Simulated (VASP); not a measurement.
# InAs (F-43m) in VASP: single point with PBE

Aim: the single point of InAs with PBE.

All numbers are computed with VASP 6.6.1; they aren't measurements. Logs are shortened: lines on timing, memory, paths and dates and some standing lists are left out, and cuts for length are marked.

**Measured values to compare with.**

A printed reference work, data compilation reports, for a bulk crystal of InAs at 4.2 K: band gap 0.418 eV (direct).

How close the calculation comes is told below.

### Step 1. The structure

Symmetry: F-43m, No. 216, cubic system. The conventional cell has a = 6.188 Å, b = 6.188 Å, c = 6.188 Å, α = 90.00°, β = 90.00°, γ = 90.00°. In (site symmetry -43m) has 4 As at 2.68 Å as nearest neighbours. As (site symmetry -43m) is surrounded by 4 In at 2.68 Å.

### Step 2. Single point, PBE

INCAR

```
SYSTEM = InAs
  ALGO = Fast
  EDIFF = 1E-7
  ENCUT = 450
  GGA = PE
  ICORELEVEL = 1
  ISIF = 2
  ISMEAR = 1
  LASPH = .TRUE.
  LCHARG = .FALSE.
  LREAL = Auto
  LWAVE = .FALSE.
  NBANDS = 46
  NELM = 80
  PREC = Normal
  SIGMA = 0.1
```

KPOINTS

```
k-points
0
G
  4 4 4
  0 0 0
```

POSCAR

```
InAs
1.0
    0.0000000000     -6.1882640000      0.0000000000
    0.0000000000      0.0000000000     -6.1882640000
    6.1882640000      0.0000000000      0.0000000000
In As
4 4
Direct
    0.5000000000      0.5000000000      0.0000000000
    0.0000000000      0.5000000000      0.5000000000
    0.5000000000      0.0000000000      0.5000000000
    0.0000000000      0.0000000000      0.0000000000
    0.2500000000      0.2500000000      0.2500000000
    0.7500000000      0.2500000000      0.7500000000
    0.2500000000      0.7500000000      0.7500000000
    0.7500000000      0.7500000000      0.2500000000
```

Potentials or basis: VASP PAW PBE potentials, release 64 (In_d, As).

Run with:

```console
cat potpaw_PBE.64/In_d/POTCAR potpaw_PBE.64/As/POTCAR > POTCAR
mpirun -np 1 vasp_std > vasp.out
```

OUTCAR:

```text
SYSTEM = InAs
   EDIFF = 1E-7
   ENCUT = 450
   GGA = PE
   ISIF = 2
   ISMEAR = 1
   LASPH = .TRUE.
   LREAL = Auto
   NELM = 80
   PREC = Normal

 ion  position               nearest neighbor table
   1  0.500  0.500  0.000-   5 2.68   6 2.68   7 2.68   8 2.68
   2  0.000  0.500  0.500-   5 2.68   6 2.68   7 2.68   8 2.68
   3  0.500  0.000  0.500-   5 2.68   6 2.68   7 2.68   8 2.68
   4  0.000  0.000  0.000-   5 2.68   6 2.68   7 2.68   8 2.68
   5  0.250  0.250  0.250-   1 2.68   2 2.68   3 2.68   4 2.68
   6  0.750  0.250  0.750-   1 2.68   2 2.68   3 2.68   4 2.68
   7  0.250  0.750  0.750-   1 2.68   2 2.68   3 2.68   4 2.68
   8  0.750  0.750  0.250-   1 2.68   2 2.68   3 2.68   4 2.68

  LATTYP: Found a simple cubic cell.
 ALAT       =     6.1882640000

  Lattice vectors:

 A1 = (   0.0000000000,  -6.1882640000,   0.0000000000)
 A2 = (   0.0000000000,   0.0000000000,  -6.1882640000)
 A3 = (   6.1882640000,   0.0000000000,   0.0000000000)

Analysis of symmetry for initial positions (statically):
=====================================================================
 Subroutine PRICEL returns following result:

  LATTYP: Found a face centered cubic cell.
 ALAT       =     6.1882640000

  Lattice vectors:

 A1 = (   0.0000000000,  -3.0941320000,   3.0941320000)
 A2 = (   3.0941320000,  -3.0941320000,   0.0000000000)
 A3 = (   3.0941320000,   0.0000000000,   3.0941320000)

   4 primitive cells build up your supercell.

 Routine SETGRP: Setting up the symmetry group for a
 simple cubic supercell.

 Subroutine GETGRP returns: Found 24 space group operations
 (whereof 24 operations were pure point group operations)
 out of a pool of 48 trial point group operations.

The static configuration has the point symmetry T_d .

Analysis of symmetry for dynamics (positions and initial velocities):
=====================================================================
 Subroutine PRICEL returns following result:

  LATTYP: Found a face centered cubic cell.
 ALAT       =     6.1882640000

  Lattice vectors:

 A1 = (   0.0000000000,  -3.0941320000,   3.0941320000)
 A2 = (   3.0941320000,  -3.0941320000,   0.0000000000)
 A3 = (   3.0941320000,   0.0000000000,   3.0941320000)

   4 primitive cells build up your supercell.

 Routine SETGRP: Setting up the symmetry group for a
 simple cubic supercell.

 Subroutine GETGRP returns: Found 24 space group operations
 (whereof 24 operations were pure point group operations)
 out of a pool of 48 trial point group operations.

The dynamic configuration has the point symmetry T_d .

 Subroutine INISYM returns: Found 24 space group operations
 (whereof 24 operations are pure point group operations),
 and found     4 'primitive' translations

----------------------------------------------------------------------------------------

                                     Primitive cell

  volume of cell :      59.2443

  direct lattice vectors                    reciprocal lattice vectors
     0.000000000 -3.094132000  3.094132000    -0.161596209 -0.161596209  0.161596209
     3.094132000 -3.094132000  0.000000000     0.161596209 -0.161596209 -0.161596209
     3.094132000  0.000000000  3.094132000     0.161596209  0.161596209  0.161596209

  length of vectors
     4.375763438  4.375763438  4.375763438     0.279892844  0.279892844  0.279892844

  position of ions in fractional coordinates (direct lattice)
     0.000000000  1.000000000  0.000000000
     0.750000000  0.750000000  0.750000000

  ion indices of the primitive-cell ions
   primitive index   ion index
                 1           1
                 2           5

----------------------------------------------------------------------------------------

 KPOINTS: k-points

Automatic generation of k-mesh.
 Grid dimensions read from file:
 generate k-points for:    4    4    4

 Generating k-lattice:

  Cartesian coordinates                     Fractional coordinates (reciprocal lattice)
     0.000000000 -0.040399052  0.000000000     0.250000000  0.000000000  0.000000000
     0.000000000  0.000000000 -0.040399052     0.000000000  0.250000000  0.000000000
     0.040399052  0.000000000  0.000000000     0.000000000  0.000000000  0.250000000

  Length of vectors
     0.040399052  0.040399052  0.040399052

  Shift w.r.t. Gamma in fractional coordinates (k-lattice)
     0.000000000  0.000000000  0.000000000

 Subroutine IBZKPT returns following result:
 ===========================================

 Found     10 irreducible k-points:

 Following reciprocal coordinates:
            Coordinates               Weight
  0.000000  0.000000  0.000000      1.000000
  0.250000  0.000000  0.000000      6.000000
  0.500000  0.000000  0.000000      3.000000
  0.250000  0.250000  0.000000     12.000000
  0.500000  0.250000  0.000000     12.000000
  0.500000  0.500000  0.000000      3.000000
  0.250000  0.250000  0.250000      8.000000
  0.500000  0.250000  0.250000     12.000000
  0.500000  0.500000  0.250000      6.000000
  0.500000  0.500000  0.500000      1.000000
   k-points           NKPTS =     10   k-points in BZ     NKDIM =     10   number of bands    NBANDS=     46
   number of dos      NEDOS =    301   number of ions     NIONS =      8
   total plane-waves  NPLWV =  32768
   dimension x,y,z NGX =    32 NGY =   32 NGZ =   32
   dimension x,y,z NGXF=    64 NGYF=   64 NGZF=   64
   ions per type =               4   4
   NGX,Y,Z   is equivalent  to a cutoff of   8.60,  8.60,  8.60 a.u.
   NGXF,Y,Z  is equivalent  to a cutoff of  17.19, 17.19, 17.19 a.u.
 SYSTEM =  InAs
   PREC   = normal    normal or accurate (medium, high low for compatibility)
   ISTART =      0    job   : 0-new  1-cont  2-samecut
   ICHARG =      2    charge: 1-file 2-atom 10-const
   ISPIN  =      1    spin polarized calculation?
   LNONCOLLINEAR =      F non collinear calculations
   LSORBIT =      F    spin-orbit coupling
   LASPH  =      T    aspherical Exc in radial PAW
   ENCUT  =  450.0 eV  33.07 Ry    5.75 a.u.  10.70 10.70 10.70*2*pi/ulx,y,z
   NELM   =     80;   NELMIN=  2; NELMDL= -5     # of ELM steps
   EDIFF  = 0.1E-06   stopping-criterion for ELM
   LREAL  =      T    real-space projection
   EDIFFG = 0.1E-05   stopping-criterion for IOM
   NSW    =      0    number of steps for IOM
   IBRION =     -1    ionic relax: 0-MD 1-quasi-New 2-CG
   NFREE  =      0    steps in history (QN), initial steepest desc. (CG)
   ISIF   =      2    stress and relaxation
   ISYM   =      2    0-nonsym 1-usesym 2-fastsym
   POTIM  = 0.5000    time-step for ionic-motion
   TEBEG  =    0.0;   TEEND  =   0.0 temperature during run
   PSTRESS=    0.0 pullay stress
   NELECT =      72.0000    total number of electrons
   NUPDOWN=      -1.0000    fix difference up-down
   EMIN   =  10.00;   EMAX   =-10.00  energy-range for DOS
   EFERMI =   0.00;   METHOD = LEGACY
   ISMEAR =     1;   SIGMA  =   0.10  broadening in eV -4-tet -1-fermi 0-gaus
   EFERMI_NEDOS =   21; number of points for ismear=-14 and -15
   IALGO  =     68    algorithm
   IMIX   =      4    mixing-type and parameters
     AMIX     =   0.40;   BMIX     =  1.00
     AMIX_MAG =   1.60;   BMIX_MAG =  1.00
  volume/ion in A,a.u.               =      29.62       199.90
  Fermi-wavevector in a.u.,A,eV,Ry     =   1.100568  2.079772 16.480052  1.211250
  Thomas-Fermi vector in A             =   2.236981
   LORBIT       =      0    0 simple, 1 ext, 2 COOP (PROOUT), +10 PAW based schemes
   GGA     = PE    functional components
   LHFCALC =     F    Hartree Fock is set to
   AEXX    =    0.0000 exact exchange contribution
   IVDW    =     0    specifies the selected vdW correction
   LEPSILON=     F    determine dielectric tensor
   LRPA    =     F    only Hartree local field effects (RPA)
 non-spin polarized calculation
 RMM-DIIS sequential band-by-band and
 Methfessel and Paxton  Order N= 1 SIGMA  =   0.10
  energy-cutoff  :      450.00
  volume of cell :      236.98
 maximum number of plane-waves:      5216
   NGX = 21   NGY = 21   NGZ = 21

 number of electron      72.0000229 magnetization

 Free energy of the ion-electron system (eV)
  ---------------------------------------------------
  ext. energy  EPLUGINS =         0.00000000
  ---------------------------------------------------
  free energy    TOTEN  =       -30.86471692 eV

  energy without entropy =      -30.86372197  energy(sigma->0) =      -30.86438527

 the core state eigenenergies are
   1-  1s -27739.5114  2s  -4146.0257  2p  -3720.0067  3s   -779.9827  3p   -640.5371
       3d   -424.2052  4s   -111.3134  4p    -69.7923
   2-  1s -27739.5114  2s  -4146.0257  2p  -3720.0067  3s   -779.9827  3p   -640.5371
       3d   -424.2052  4s   -111.3134  4p    -69.7923
   3-  1s -27739.5114  2s  -4146.0257  2p  -3720.0067  3s   -779.9827  3p   -640.5371
       3d   -424.2052  4s   -111.3134  4p    -69.7923
   4-  1s -27739.5114  2s  -4146.0257  2p  -3720.0067  3s   -779.9827  3p   -640.5371
       3d   -424.2052  4s   -111.3134  4p    -69.7923
   5-  1s -11708.0695  2s  -1476.6270  2p  -1293.4574  3s   -180.5327  3p   -123.9097
       3d    -30.9258
   6-  1s -11708.0695  2s  -1476.6270  2p  -1293.4574  3s   -180.5327  3p   -123.9097
       3d    -30.9258
   7-  1s -11708.0695  2s  -1476.6270  2p  -1293.4574  3s   -180.5327  3p   -123.9097
       3d    -30.9258
   8-  1s -11708.0695  2s  -1476.6270  2p  -1293.4574  3s   -180.5327  3p   -123.9097
       3d    -30.9258

 E-fermi :   3.8538     XC(G=0):  -8.7919

 val. band max:        3.8345906951   @ k =   0.0000   0.0000   0.0000
 cond. band min:       4.6440469337   @ k =   0.5000   0.5000   0.5000
 fundamental gap:      0.8094562386
 Fermi energy:         3.8537694802

 k-point     1 :       0.0000    0.0000    0.0000
  band No.  band energies     occupation
      1     -10.5734      2.00000
      2     -10.5734      2.00000
      3     -10.5734      2.00000
      4     -10.4321      2.00000
      5     -10.4321      2.00000
      6     -10.4321      2.00000
[... 38 lines left out ...]
     45       7.7063      0.00000
     46       7.7063      0.00000
[... 400 lines left out ...]
      6     -10.4074      2.00000
[... 38 lines left out ...]
     45       8.4660      0.00000
     46       8.4660      0.00000

------------------------ aborting loop because EDIFF is reached ----------------------------------------

  FORCE on cell =-STRESS in cart. coord.  units (eV):
  Direction    XX          YY          ZZ          XY          YZ          ZX
  --------------------------------------------------------------------------------------
  -------------------------------------------------------------------------------------
  Total        0.3122551      0.3122551      0.3122551     -0.0000000      0.0000000     -0.0000000
  in kB        2.1111234      2.1111234      2.1111234     -0.0000000      0.0000000     -0.0000000
  external PRESSURE =       2.1111234 kB  Pullay stress =       0.0000000 kB

 VOLUME and BASIS-vectors are now :
 -----------------------------------------------------------------------------
  energy-cutoff  :      450.00
  volume of cell :      236.98
      direct lattice vectors                 reciprocal lattice vectors
     0.000000000 -6.188264000  0.000000000     0.000000000 -0.161596209  0.000000000
     0.000000000  0.000000000 -6.188264000     0.000000000  0.000000000 -0.161596209
     6.188264000  0.000000000  0.000000000     0.161596209  0.000000000  0.000000000

 POSITION                                       TOTAL-FORCE (eV/Angst)
 -----------------------------------------------------------------------------------
      0.00000     -3.09413     -3.09413        -0.000000      0.000000      0.000000
      3.09413      0.00000     -3.09413        -0.000000      0.000000      0.000000
      3.09413     -3.09413      0.00000         0.000000      0.000000     -0.000000
      0.00000      0.00000      0.00000        -0.000000      0.000000     -0.000000
      1.54707     -1.54707     -1.54707         0.000000     -0.000000      0.000000
      4.64120     -4.64120     -1.54707         0.000000     -0.000000     -0.000000
      4.64120     -1.54707     -4.64120         0.000000     -0.000000     -0.000000
      1.54707     -4.64120     -4.64120         0.000000     -0.000000      0.000000
 -----------------------------------------------------------------------------------
    total drift:                               -0.000000     -0.000000      0.000000

  FREE ENERGIE OF THE ION-ELECTRON SYSTEM (eV)
  ---------------------------------------------------
  free  energy   TOTEN  =       -30.8647169184 eV

  energy  without entropy=      -30.8637219745  energy(sigma->0) =      -30.86438527
```

It took 45 s on 1 thread of AMD EPYC 7R13 (Zen 3), shared host; peak memory 0.18 GiB.

What came out:

| Item | Value |
| --- | --- |
| Free energy | -30.8647 eV |
| Pressure | 0.2 GPa |
| Band gap on the k mesh | none (metal or under the smearing width) |

Core levels (eV, on the scale of the bands):
| atom | levels |
| --- | --- |
| 1 In | 1s -27739.5, 2s -4146.0, 2p -3720.0, 3s -780.0, 3p -640.5, 3d -424.2, 4s -111.3, 4p -69.8 |
| 2 In | 1s -27739.5, 2s -4146.0, 2p -3720.0, 3s -780.0, 3p -640.5, 3d -424.2, 4s -111.3, 4p -69.8 |
| 3 In | 1s -27739.5, 2s -4146.0, 2p -3720.0, 3s -780.0, 3p -640.5, 3d -424.2, 4s -111.3, 4p -69.8 |
| 4 In | 1s -27739.5, 2s -4146.0, 2p -3720.0, 3s -780.0, 3p -640.5, 3d -424.2, 4s -111.3, 4p -69.8 |
| 5 As | 1s -11708.1, 2s -1476.6, 2p -1293.5, 3s -180.5, 3p -123.9, 3d -30.9 |
| 6 As | 1s -11708.1, 2s -1476.6, 2p -1293.5, 3s -180.5, 3p -123.9, 3d -30.9 |

Caveat: this crystal is a semiconductor, whose small gap the functional closes, so the metal is an error of the method.

### Step 3. Against experiment

Step 2. A measured gap of InAs is 0.418 eV (direct; 4.2 K; a printed reference work, data compilation); the calculated 0.00 eV misses it by -0.42 eV. Spin-orbit coupling on As, In is left out. The value is that of PBE on a finite k mesh, which can miss the band edges, without temperature or zero-point motion. Semilocal functionals fall short of measured gaps as a rule.

The «fundamental gap» in VASP's log is the distance between the sampled levels on either side of the Fermi energy, which even a metal has on a finite mesh.

Checking the settings:

There is a warning in the output of the VASP run above:

```
You have a (more or less) 'small supercell' and for smaller cells
it is recommended to use the reciprocal-space projection scheme!
The real-space optimization is not efficient for small cells and it
is also less accurate ...
Therefore, set LREAL=.FALSE. in the INCAR file.
```

LREAL = Auto evaluates the projectors on a real-space grid. That approximation is meant to save time in large cells, and LREAL = .FALSE. avoids its error.

The run was repeated with this line in the INCAR, all else as before:

```
LREAL = .FALSE.
```

The warning no longer appears.

|  | first run | second run |
| --- | --- | --- |
| energy per atom, σ → 0 (eV) | -3.8580 | -3.8583 |
| pressure (GPa) | 0.21 | 0.05 |

Here the changes are small in absolute terms, which could only be known by checking.

Both runs used VASP 6.6.1, the later one in a build with local bug fixes. The second took 46 s on one core of an Intel Xeon 6975P-C, on a shared host.
